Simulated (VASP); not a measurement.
Set up this calculation in VASP 6.6.1, as the native input.

- Task: single point
- Functional: LDA
- Potentials or basis: VASP PAW LDA potentials, release 64 (Mg_sv, S)
- Cutoff: 600 eV
- k mesh: 8 × 8 × 8
- Occupations: gaussian, width 0.01 eV
- Spin: no spin polarisation
- Dipole correction: no
- Further INCAR settings: ALGO = Normal; EDIFF = 1e-06; NBANDS = 15

The structure of MgS lies in POSCAR:

```
MgS
1.0
    0.0000000000      2.5449609037      2.5449609037
    2.5449609037      0.0000000000      2.5449609037
    2.5449609037      2.5449609037      0.0000000000
Mg S
1 1
Direct
    0.0000000000      0.0000000000      0.0000000000
    0.5000000000      0.5000000000      0.5000000000
```

The input as run:

INCAR

```
ALGO = Normal ; EDIFF = 1E-6
ENCUT = 600 ; GGA = CA
GGA_COMPAT = F ; ISIF = 2
ISMEAR = 0 ; LASPH = T
LCHARG = T ; LELF = T
LREAL = F ; LVHAR = T
LWAVE = F ; NBANDS = 15
NELM = 120 ; PREC = Accurate
SIGMA = 0.01
```

KPOINTS

```
k-points
0
Gamma
  8 8 8
```

Potentials or basis: VASP PAW LDA potentials, release 64 (Mg_sv, S).

Command:

```bash
$ cat potpaw_LDA.64/Mg_sv/POTCAR potpaw_LDA.64/S/POTCAR > POTCAR
$ mpirun -np 1 vasp_std > vasp.out
```

It gave:

```yaml
Pressure: 2.0 GPa
Band_gap_on_the_k_mesh: 2.73 eV, indirect (least direct gap 4.06 eV)
```

Caveat: the cutoff is under 1.25 times the usual one of these potentials, so pressure, stress and relaxed cells hold a basis-set (Pulay) error.

Run time: 8.4 s on 1 thread of Intel(R) Xeon(R) 6975P-C (Granite Rapids), with other jobs on the host, peak memory 0.15 GiB.

A closer look at the VASP input:

A setting needs another look in the VASP run above. ENCUT = 600 eV leaves little margin over the default cutoff (ENMAX) of the Mg_sv potential. An incomplete basis shows most in the stress, where it acts as a false pressure (Pulay stress), and so also in a relaxed cell. The usual choice for stresses is about 1.3 times the largest ENMAX.

The run was repeated with this line in the INCAR, all else as before:

```
ENCUT = 650
```

|  | first run | second run |
| --- | --- | --- |
| pressure (GPa) | 2.04 | 1.88 |
| gap on the k mesh (eV) | 2.73 | 2.73 |

Here the changes are small in absolute terms, which could only be known by checking.

Both runs used VASP 6.6.1, the later one in a build with local bug fixes that don't change this comparison. The second took 6.9 s on one core of an Intel Xeon 6975P-C, on a shared host.
